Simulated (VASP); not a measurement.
Input of a VASP 6.6.1 run:

The input INCAR:

```
SYSTEM = C
PREC = Accurate
ENCUT = 350
EDIFF = 1E-7
ISMEAR = 0
SIGMA = 0.02
LREAL = .False.
LASPH = .True.
NELM = 100
ALGO = Normal
ISIF = 3
LWAVE = .False.
LCHARG = .False.
GGA = PE
IVDW = 12
IBRION = 2
NSW = 80
EDIFFG = -0.002
```

Contents of KPOINTS:

```
regular mesh
0
Gamma
  15 15 4
  0 0 0
```

File POSCAR:

```
C                                       
1.0
    2.4598063080      0.0000000000      0.0000000000
   -1.2299031540      2.1302547514     -0.0000000000
    0.0000000000     -0.0000000000      6.5335417211
  C             
     4
Direct
     0.0000000000000000    0.0000000000000000    0.2500000000000000
     0.0000000000000000    0.0000000000000000    0.7500000000000000
     0.3333333300000021    0.6666666699999979    0.2500000000000000
     0.6666666699999979    0.3333333300000021    0.7500000000000000
```

Potentials or basis: VASP PAW PBE potentials, recommended.

Command:

```console
$ cat potpaw_PBE.64/C/POTCAR > POTCAR
$ mpirun -np 1 vasp_std > vasp.out
```

**Question.** Estimate the relaxed cell.

**Answer.** a = 2.457 Å, b = 2.457 Å, c = 6.175 Å, α = 90.00°, β = 90.00°, γ = 120.00°.

**Question.** Predict the relaxed volume.

**Answer.** 8.07 Å³/atom.

Final structure:
```
CELL_PARAMETERS angstrom
2.45693 0.00000 0.00000
-1.22846 2.12776 0.00000
0.00000 0.00000 6.17528
ATOMIC_POSITIONS crystal
C 0.00000 0.00000 0.25000
C 0.00000 0.00000 0.75000
C 0.33333 0.66667 0.25000
C 0.66667 0.33333 0.75000
```

Zero-point motion and thermal expansion aren't in these numbers.

Run time: the PBE+D3(BJ) cell relaxation behind this (4 atoms in its input) needed 47 s of wall time on one MPI rank of Intel Xeon 6975P-C (Granite Rapids). The host was shared with other jobs.

Refining the calculation:

A setting needs another look in the VASP run above. ENCUT = 350 eV lies below the default cutoff (ENMAX) of the C potential. An incomplete basis shows most in the stress, where it acts as a false pressure (Pulay stress), and so also in a relaxed cell. The usual choice for stresses is about 1.3 times the largest ENMAX.

The run was repeated with this line in the INCAR, and nothing else changed:

```
ENCUT = 520
```

|  | first run | second run |
| --- | --- | --- |
| relaxed volume per atom (Å³) | 8.07 | 8.84 |
| relaxed length of the first cell vector (Å) | 2.457 | 2.466 |
| relaxed length of the third cell vector (Å) | 6.175 | 6.712 |

With the change the relaxed volume per atom grows by 0.77 Å³ (9.5 %). As far as this setting goes, the second run's values are the better ones. The other settings and the input cell are as before, and weren't tested.

Both runs used VASP 6.6.1, the later one in a build with local bug fixes that don't change this comparison. The second took 91 s on one core of an Intel Xeon Platinum 8375C, on a shared host.
